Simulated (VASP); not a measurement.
# Al2O3 (Corundum): structure and properties in VASP, part 2 of 3

Aim: relax Al2O3 (Corundum) with LDA, compute its properties on that cell and hold them against experiment. The start is a cell from a database of measured crystal structures.

VASP 6.6.1, plane waves and PAW; the level of theory is named at each step.

So far, least gap on mesh and path (eV): step 5 (bands along the symmetry lines (LDA)) 6.40. The relaxed cell has a = 4.734, c = 12.903 Å (conventional setting).

### 6. Total and projected DOS (LDA)

A density of states needs more k-points than a total energy; ISMEAR = -5 takes tetrahedra, and LORBIT projects the states on the PAW spheres. The mesh is finer than in the run before.

INCAR

```
SYSTEM = Al2O3
PREC = Accurate
ENCUT = 520
EDIFF = 1E-06
NELM = 100
ISMEAR = -5
SIGMA = 0.05
LREAL = .FALSE.
ALGO = Normal
GGA = CA
NBANDS = 48
LORBIT = 11
LWAVE = .FALSE.
LCHARG = .FALSE.
KPAR = 8
NEDOS = 2001
```

POSCAR

```
Al2O3
1.0
    2.3670620062      1.3666238864      4.3008486415
   -2.3670620062      1.3666238864      4.3008486415
    0.0000000000     -2.7332477729      4.3008486415
Al O
4 6
Direct
    0.3519681835      0.3519681835      0.3519681835
    0.1480318165      0.1480318165      0.1480318165
    0.6480318165      0.6480318165      0.6480318165
    0.8519681835      0.8519681835      0.8519681835
    0.5557658886      0.9442341114      0.2500000000
    0.2500000000      0.5557658886      0.9442341114
    0.9442341114      0.2500000000      0.5557658886
    0.4442341114      0.0557658886      0.7500000000
    0.7500000000      0.4442341114      0.0557658886
    0.0557658886      0.7500000000      0.4442341114
```

KPOINTS

```
Automatic mesh
0
Gamma
9 9 9
0 0 0
```

PAW data sets: Al and O (LDA family, release 64).

Run with:

```bash
$ mpirun -np 8 vasp_std
```

Run time: 23 s. Hardware: 8 MPI ranks of Intel Xeon 6975P-C (Granite Rapids), shared host; peak memory 2.9 GiB; 2.9 min of CPU time.

Numbers from this step:

```
irreducible k-points : 85
Fermi energy         : 6.038 eV
pressure             : 0.07240 GPa
```

The density of states has structure finer than the step of the table below, so its rows give means over 1 eV, whole bins alone (the curve runs from -12.0 to 12.0 eV). Peaks (eV: height): total -2.4: 9.09, -1.3: 13.1, -0.8: 10.3, -0.3: 11.4; O p -1.3: 9.12, -1.0: 5.88, -0.8: 7.34, -0.3: 8.43; Al p -2.4: 0.495, 9.9: 0.491, 10.2: 0.477, 11.5: 0.497; Al s -6.2: 0.750, 9.8: 0.847, 10.6: 1.02, 11.5: 0.607; O s -5.3: 0.142, -4.0: 0.145, 9.8: 0.549, 10.2: 0.450.

States under -12.0 eV and over 12.0 eV are left out. Density of states against energy, zero at the valence-band top; means over each step; values in states/eV/cell:

```
energy (eV)   total     O p     Al p    Al s      O s
         -8       0       0        0       0        0
         -7   0.616   0.272   0.0153  0.0901  0.00462
         -6    4.51    2.07    0.179   0.494   0.0938
         -5    3.73    1.84    0.242   0.155   0.0834
         -4    4.21    2.22    0.252  0.0912   0.0955
         -3    4.13    2.41    0.221  0.0928   0.0616
         -2    6.99    4.55    0.298  0.0785   0.0430
         -1    8.51    6.00    0.174  0.0286   0.0211
          0    3.24    2.41   0.0587  0.0133  0.00363
          1       0       0        0       0        0
          2       0       0        0       0        0
          3       0       0        0       0        0
          4       0       0        0       0        0
          5       0       0        0       0        0
          6  8.2e-4  1.7e-5        0  1.9e-4   2.6e-4
          7   0.142  0.0126  0.00203  0.0284   0.0399
          8   0.414  0.0636   0.0128  0.0696   0.0967
          9    1.56   0.220    0.103   0.226    0.238
         10    4.82   0.609    0.409   0.771    0.452
         11    4.45   0.647    0.412   0.648    0.242
```

The gap on this mesh is 6.40 eV. In the top eV of the valence band the largest shares in the PAW spheres are O p 73 %; in the lowest eV of the conduction band, O s 29 %, Al s 20 % and O p 8 %. The rest lies in smaller channels or between the spheres.

### 7. Zone-centre phonons (LDA)

Zone-centre modes test whether the atoms sit at a minimum within this cell. IBRION = 8 takes the force constants from linear response, which needs tightly converged orbitals.

INCAR

```
SYSTEM = Al2O3
PREC = Accurate
ENCUT = 520
EDIFF = 1E-08
NELM = 100
ISMEAR = 0
SIGMA = 0.05
LREAL = .FALSE.
ALGO = Normal
GGA = CA
NBANDS = 34
LORBIT = 11
LWAVE = .FALSE.
LCHARG = .FALSE.
KPAR = 8
IBRION = 8
LEPSILON = .TRUE.
ISIF = 2
```

POSCAR is that of step 6.

KPOINTS

```
Automatic mesh
0
Gamma
6 6 6
0 0 0
```

Run with:

```bash
$ mpirun -np 8 vasp_std
```

Wall time 4.1 min (8 MPI ranks); peak memory 6.5 GiB.

Energies printed during the response cycles are not total energies of the cell.

This step gave:

| Quantity | Value |
| --- | --- |
| bands | 34 |
| irreducible k-points | 32 |
| pressure of the cell | 0.09673 GPa |
| largest force of the cell | 0.006433 eV/Å |
| Fermi energy | 6.33 eV |

Electronic dielectric tensor with local fields:

```
3.23 0.00 0.00
0.00 3.23 0.00
0.00 0.00 3.19
```

Ionic part of the static dielectric tensor:

```
5.89 0.00 0.00
0.00 5.89 0.00
0.00 0.00 7.77
```

Born effective charge (e), principal values of the symmetric part by kind of site:

```
atom  atoms with these values    low  middle   high   mean
 Al1                        4   2.91    2.94   2.94   2.93
  O5                        6  -2.20   -2.06  -1.61  -1.96
```

In full for O5:

```
-2.06  0.00  0.00
 0.00 -1.86  0.25
 0.00  0.34 -1.94
```

Infrared lines, with heights relative to the strongest:

```
position (cm⁻¹)  lines merged  squared mode dipole, relative
            313             1                            0.0
            374             2                            0.0
            390             2                            4.6
            398             1                             46
            420             1                            0.0
            437             2                            0.0
            441             2                             45
            447             2                            0.0
            527             1                            0.0
            577             2                            0.0
            580             2                            100
            592             1                             34
            603             1                            0.0
            635             2                             13
            646             1                            0.0
            692             1                            0.0
            752             1                            0.0
            755             2                            0.0
```

Transverse limit, no LO-TO splitting. Modes at Γ, with each element's share of the kinetic energy:

```
mode  frequency (cm⁻¹)  symmetry       IR  Al %  O %
   1              -0.2  acoustic   3.4e-8    53   47
   2              -0.2  acoustic   3.5e-8    53   47
   3              -0.1  acoustic   1.3e-7    53   47
   4             313.2       A2g        0    96    4
   5             374.4        Eg  1.9e-34     1   99
   6             374.4        Eg  1.9e-34     1   99
   7             390.4        Eu    0.078    73   27
   8             390.4        Eu    0.078    73   27
   9             397.6       A2u      1.6    33   67
  10             420.5       A1g        0    96    4
  11             437.3        Eg  7.7e-34    65   35
  12             437.3        Eg  1.7e-33    65   35
  13             440.7        Eu     0.76    39   61
  14             440.7        Eu     0.77    39   61
  15             447.5        Eg  1.7e-33    50   50
  16             447.5        Eg  7.7e-34    50   50
  17             527.0       A2g        0     2   98
  18             577.4        Eg  1.9e-34    78   22
  19             577.4        Eg  2.4e-33    78   22
  20             580.3        Eu      1.7    26   74
  21             580.3        Eu      1.7    26   74
  22             591.6       A2u      1.1    14   86
  23             602.9       A1u  6.6e-13    86   14
  24             634.9        Eu     0.21    10   90
  25             634.9        Eu     0.21    10   90
  26             646.1       A1g        0     4   96
  27             691.6       A1u  2.0e-12    14   86
  28             752.2       A2g        0     2   98
  29             754.7        Eg        0     6   94
  30             754.7        Eg  1.2e-35     6   94
```

Displacements in mode 4 (313.2 cm⁻¹), the largest set to 1:
```
Al1  0.00  0.00  1.00
Al2  0.00  0.00  1.00
Al3  0.00  0.00 -1.00
Al4  0.00  0.00 -1.00
O5   0.00  0.20 -0.02
O6  -0.18 -0.10 -0.02
O7   0.18 -0.10 -0.02
O8   0.00 -0.20  0.02
O9   0.18  0.10  0.02
O10 -0.18  0.10  0.02
```

Displacements in mode 25 (634.9 cm⁻¹), the largest set to 1:
```
Al1 -0.19  0.17  0.00
Al2  0.19  0.17  0.00
Al3 -0.19  0.17  0.00
Al4  0.19  0.17  0.00
O5   0.00 -1.00  0.14
O6  -0.70  0.21 -0.07
O7   0.70  0.21 -0.07
O8   0.00 -1.00  0.14
O9  -0.70  0.21 -0.07
O10  0.70  0.21 -0.07
```

The Born charges sum to zero; the printed set may have that rule imposed, so this is no test. By the characters of their eigenvectors the optical modes sort into (cm⁻¹) Raman active: Eg 374, A1g 420, Eg 437, Eg 447, Eg 577, A1g 646, Eg 755; infrared active: Eu 390, A2u 398, Eu 441, Eu 580, A2u 592, Eu 635; silent: A2g 313, A2g 527, A1u 603, A1u 692, A2g 752. With a centre of inversion no mode is active in both.

### 8. Elastic tensor by finite strains (LDA)

IBRION = 6 with ISIF = 3 strains the cell both ways at fixed fractional positions, and adds the ions' share afterwards from the force constants. Stress converges slowly with the basis, so the cutoff is raised.

INCAR

```
SYSTEM = Al2O3
PREC = Accurate
ENCUT = 560
EDIFF = 1E-07
NELM = 100
ISMEAR = 0
SIGMA = 0.05
LREAL = .FALSE.
ALGO = Normal
GGA = CA
NBANDS = 34
LORBIT = 11
LWAVE = .FALSE.
LCHARG = .FALSE.
KPAR = 8
IBRION = 6
NFREE = 2
POTIM = 0.015
ISIF = 3
NSW = 1
```

POSCAR is that of step 7.

KPOINTS is that of step 7.

Run with:

```bash
$ mpirun -np 8 vasp_std
```

The job ended after 4.9 min (8 MPI ranks; peak memory 4.7 GiB; 39 min of CPU time).

The last energy, forces, stress and levels in OUTCAR belong to the last displaced cell, not to the cell of POSCAR.

Numbers from this step:

| Item | Value |
| --- | --- |
| pressure of the cell | -0.07506 GPa |
| largest force of the cell | 0.006314 eV/Å |
| mechanically stable | yes |
| bulk modulus (Voigt) | 257.3 GPa |
| shear modulus (Voigt) | 164.9 GPa |
| bulk modulus (Hill) | 257.1 GPa |
| shear modulus (Hill) | 163.5 GPa |
| Young's modulus | 404.7 GPa |
| Poisson's ratio | 0.2377 |

Elastic constants with relaxed ions, Voigt order xx yy zz yz xz xy (GPa):

```
493.8 163.9 127.7  18.3   0.0   0.0
163.9 493.8 127.7 -18.3   0.0   0.0
127.7 127.7 489.5   0.0   0.0   0.0
 18.3 -18.3   0.0 153.4   0.0   0.0
  0.0   0.0   0.0   0.0 153.4  18.3
  0.0   0.0   0.0   0.0  18.3 164.9
```

Elastic constants with clamped ions, Voigt order xx yy zz yz xz xy (GPa):

```
534.3 146.5 112.4   6.9   0.0   0.0
146.5 534.3 112.4  -6.9   0.0   0.0
112.4 112.4 512.7   0.0   0.0   0.0
  6.9  -6.9   0.0 168.4   0.0   0.0
  0.0   0.0   0.0   0.0 168.4   6.9
  0.0   0.0   0.0   0.0   6.9 193.9
```

B/G is 1.57, which by Pugh's rule of thumb (1.75) points to a brittle solid. With the density of 4.06 g/cm³ the Hill moduli give sound speeds of 10.82 km/s (longitudinal) and 6.35 km/s (transverse), and from their mean a Debye temperature of 1033 K.

### 9. Dielectric tensor and Born charges (LDA)

The response to a static field gives the electronic dielectric tensor and the Born charges. It needs tightly converged orbitals, hence the small EDIFF.

INCAR

```
SYSTEM = Al2O3
PREC = Accurate
ENCUT = 520
EDIFF = 1E-08
NELM = 100
ISMEAR = 0
SIGMA = 0.01
LREAL = .FALSE.
ALGO = Normal
GGA = CA
NBANDS = 34
LORBIT = 11
LWAVE = .FALSE.
LCHARG = .FALSE.
KPAR = 8
LEPSILON = .TRUE.
```

POSCAR is that of step 8.

KPOINTS

```
Automatic mesh
0
Gamma
7 7 7
0 0 0
```

Run with:

```bash
$ mpirun -np 8 vasp_std
```

Wall time 1.9 min (8 MPI ranks); peak memory 5.7 GiB.

Numbers from this step:

| Property | Result |
| --- | --- |
| irreducible k-points | 44 |
| Fermi energy | 6.111 eV |
| pressure | 0.09646 GPa |

Electronic dielectric tensor with local fields:

```
3.23 0.00 0.00
0.00 3.23 0.00
0.00 0.00 3.19
```

Born effective charge (e), principal values of the symmetric part by kind of site:

```
atom  atoms with these values    low  middle   high   mean
 Al1                        4   2.91    2.94   2.94   2.93
  O5                        6  -2.20   -2.06  -1.61  -1.96
```

In full for O5:

```
-2.06  0.00  0.00
 0.00 -1.86  0.25
 0.00  0.34 -1.94
```

The Born charges sum to zero; the printed set may have that rule imposed, so this is no test. The mean dielectric constant is 3.220 here and 3.220 on the 6×6×6 mesh of an earlier step, a measure of its convergence. Born charges and mode vectors give each infrared mode its dipole; summed over the modes, dipole squared over frequency squared adds 6.51 to the electronic 3.22, for a mean static constant of 9.73. The mean Born charge of O, -1.96 e, lies near its nominal -2, though a dynamic charge doesn't by itself measure how ionic a bond is.

### 10. Independent-particle dielectric function (LDA)

LOPTICS sums transitions from filled to empty bands. The mesh is finer than in the run before. NBANDS is raised for it.

INCAR

```
SYSTEM = Al2O3
PREC = Accurate
ENCUT = 520
EDIFF = 1E-06
NELM = 100
ISMEAR = 0
SIGMA = 0.05
LREAL = .FALSE.
ALGO = Normal
GGA = CA
NBANDS = 104
LORBIT = 11
LWAVE = .FALSE.
LCHARG = .FALSE.
KPAR = 8
LOPTICS = .TRUE.
NEDOS = 1500
CSHIFT = 0.1
```

POSCAR is that of step 9.

KPOINTS

```
Automatic mesh
0
Gamma
9 9 9
0 0 0
```

Run with:

```bash
$ mpirun -np 8 vasp_std
```

It took 54 s on 8 MPI ranks; peak memory 6.7 GiB; 7.1 min of CPU time.

These are independent-particle spectra without excitons or local fields, and fine structure depends on the mesh and on CSHIFT.

This step gave:

```
bands                : 104
irreducible k-points : 85
Fermi energy         : 6.245 eV
pressure             : 0.08154 GPa
```

Imaginary dielectric function against photon energy; read off at these points:

```
photon energy (eV)       xx       zz
              0.00        0        0
              0.50  0.00150  0.00140
              1.00  0.00300  0.00290
              1.50  0.00459  0.00449
              2.00  0.00639  0.00609
              2.50  0.00829  0.00799
              3.00   0.0106   0.0101
              3.50   0.0132   0.0127
              4.00   0.0165   0.0158
              4.50   0.0206   0.0197
              5.00   0.0265   0.0254
              5.50   0.0359   0.0345
              6.00   0.0566   0.0555
              6.50    0.204    0.187
              7.00    0.466    0.434
              7.50    0.674    0.996
              8.00     1.16     1.10
              8.50     1.08     1.08
              9.00     1.26     1.47
              9.50     2.01     1.78
             10.00     2.99     3.11
             10.50     4.11     3.91
             11.00     5.37     4.57
             11.35     6.06     4.94
             11.50     5.96     4.93
             12.00     5.22     4.00
             12.50     5.16     4.02
             13.00     4.27     4.33
             13.50     3.95     4.58
             14.00     3.94     4.44
             14.50     4.02     4.45
             15.00     3.90     4.47
             15.50     4.28     5.31
             15.91     4.22     5.84
             16.00     4.30     5.69
             16.14     4.37     5.10
             16.50     3.95     4.01
             17.00     3.57     3.52
             17.50     3.26     2.97
             18.00     2.99     2.68
             18.50     2.70     2.50
             19.00     2.12     2.00
             19.50     1.61     1.46
             20.00     1.44     1.23
             20.50     1.23     1.16
             21.00     1.04     1.11
             21.50    0.913    0.884
             22.00    0.782    0.724
             22.50    0.658    0.691
             23.00    0.650    0.674
             23.50    0.605    0.675
             24.00    0.539    0.567
             24.50    0.469    0.494
```

Real dielectric function against photon energy:

```
photon energy (eV)       xx       zz
               0.0     3.33     3.28
               0.5     3.34     3.29
               1.0     3.35     3.30
               1.5     3.37     3.32
               2.0     3.39     3.34
               2.5     3.43     3.38
               3.0     3.48     3.42
               3.5     3.54     3.48
               4.0     3.61     3.55
               4.5     3.70     3.64
               5.0     3.82     3.75
               5.5     3.97     3.90
               6.0     4.19     4.11
               6.5     4.55     4.45
               7.0     4.71     4.46
               7.5     4.56     4.41
               8.0     4.86     4.90
               8.5     5.20     4.86
               9.0     5.31     5.07
               9.5     6.01     5.78
              10.0     5.84     6.28
              10.5     6.04     5.37
              11.0     5.06     4.62
              11.5     3.17     3.39
              12.0     2.62     2.68
              12.5     1.60     2.92
              13.0     1.01     2.59
              13.5     1.49     2.23
              14.0     1.54     1.74
              14.5     1.29     1.63
              15.0     1.12     1.53
              15.5    0.782     1.44
              16.0    0.473   -0.596
              16.5   -0.196   -0.943
              17.0   -0.574    -1.18
              17.5   -0.798    -1.18
              18.0   -0.851    -1.00
              18.5    -1.32    -1.31
              19.0    -1.30    -1.42
              19.5    -1.11    -1.22
              20.0   -0.949   -0.856
              20.5   -0.835   -0.742
              21.0   -0.767   -0.701
              21.5   -0.641   -0.625
              22.0   -0.491   -0.508
              22.5   -0.394   -0.303
              23.0   -0.292   -0.304
              23.5   -0.182   -0.150
              24.0   -0.170   -0.143
              24.5  -0.0646  -0.0690
```

Its static limit, 3.32, stands beside 3.22 from the response with local fields; local fields, the finite band count and the meshes make the difference. The mean of ε2 over directions passes 5 % of its top at 6.62 eV, against a least direct gap of 6.40 eV on this mesh, so absorption sets in close to the direct gap.

### 11. Core-level energies (LDA)

Core levels shift with the potential at each site, so they tell like atoms on unlike sites apart.

INCAR, as its differences from that of step 10:

```diff
@@ -10,3 +10,3 @@
 GGA = CA
-NBANDS = 104
+NBANDS = 34
 LORBIT = 11
@@ -15,4 +15,2 @@
 KPAR = 8
-LOPTICS = .TRUE.
-NEDOS = 1500
-CSHIFT = 0.1
+ICORELEVEL = 1
```

POSCAR is that of step 10.

KPOINTS

```
Automatic mesh
0
Gamma
6 6 6
0 0 0
```

Run with:

```bash
$ mpirun -np 8 vasp_std
```

Run time: 7.4 s. Hardware: 8 MPI ranks; peak memory 1.9 GiB.

These are scalar-relativistic Kohn-Sham levels of the ground state, with no core hole, so they are not binding energies.

Numbers from this step:

```
bands                : 34
irreducible k-points : 32
Fermi energy         : 6.330 eV
pressure             : 0.05467 GPa
```

Kohn-Sham core levels. Core levels, by row:

```
atom  shell  level below the valence-band top (eV)
 Al1     1s                                   1494
 Al1     2s                                  99.33
 Al1     2p                                  61.62
 Al2     1s                                   1494
 Al2     2s                                  99.33
 Al2     2p                                  61.62
 Al3     1s                                   1494
 Al3     2s                                  99.33
 Al3     2p                                  61.62
 Al4     1s                                   1494
 Al4     2s                                  99.33
 Al4     2p                                  61.62
  O5     1s                                  498.9
  O6     1s                                  498.9
  O7     1s                                  498.9
  O8     1s                                  498.9
  O9     1s                                  498.9
 O10     1s                                  498.9
```

Atoms of one element give levels within 0.1 eV of each other.

(Continued in part 3 of 3.)

[Lines on the potential files, build, host, timing and source positions are cut from VASP's logs without a mark.]

[Logs are printed without paths, hosts, clocks, repeated set-up lines and the standing remarks that a program may print on its own settings, such as how far it seeks lower states.]

[Hosts, paths, dates, database ids (printed as entryN), source tags and the programs' standing remarks are cut or masked in the printed files.]

[A measured line is paired with the nearest computed mode of its activity, which favours agreement.]
